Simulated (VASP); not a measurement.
MgO:

```
Mg O
1.0
     3.02616    0.00000    0.00000
    -1.51308    2.62073    0.00000
     0.00000    0.00000    2.67968
Mg O
1 1
Direct
  0.00000 0.00000 0.00000
  0.33333 0.66667 0.50000
```

This cell differs from its parent crystal: strain +0.030 along x and y, +0.000 along z.

Base run:

- Program: VASP 6.6.1
- Functional: LDA
- Potentials or basis: VASP PAW LDA potentials, release 64 (Mg_sv, O)
- Cutoff: 600 eV
- k mesh: 9 × 9 × 8
- Occupations: gaussian, width 0.05 eV
- Spin: no spin polarisation

Its results: band gap on the k mesh 2.37 eV, indirect (least direct gap 2.71 eV); pressure -14.9 GPa.

Problem. The run is repeated on the same cell with these changes: potentials or basis from VASP PAW LDA potentials, release 64 (Mg_sv, O) to VASP PAW LDA potentials, release 64 (Mg, O); cutoff from 600 eV to 520 eV; further incar settings from ALGO = Normal; EDIFF = 1e-06; NBANDS = 15 to ALGO = Normal; EDIFF = 1e-07; NBANDS = 11; valence electrons from 16 to 8. What comes out?

Solution. Band gap on the k mesh 2.35 eV, indirect (least direct gap 2.69 eV); pressure -16.5 GPa.

Caveats: the cutoff is under 1.25 times the usual one of these potentials, so pressure, stress and relaxed cells hold a basis-set (Pulay) error (some runs).

A k mesh can miss the band edges.

Refining the calculation:

A setting needs another look in one of the VASP runs behind these results (MgO, LDA, 9×9×8 mesh, Mg_sv). ENCUT = 600 eV leaves little margin over the default cutoff (ENMAX) of the Mg_sv potential. An incomplete basis shows most in the stress, where it acts as a false pressure (Pulay stress), and so also in a relaxed cell. The usual choice for stresses is about 1.3 times the largest ENMAX.

So the calculation was run again with this line in the INCAR, and nothing else changed:

```
ENCUT = 650
```

|  | first run | second run |
| --- | --- | --- |
| pressure (GPa) | -14.93 | -15.24 |
| gap on the k mesh (eV) | 2.37 | 2.37 |

With the change the pressure falls by 0.31 GPa. As far as this setting goes, the second run's values are the better ones. The other settings and the input cell are as before, and weren't tested.

Both runs used VASP 6.6.1, the later one in a build with local bug fixes that don't change this comparison. The second took 7.8 s on one core of an Intel Xeon 6975P-C, on a shared host.

The runs were launched with `mpirun -np 1 vasp_std > vasp.out`.
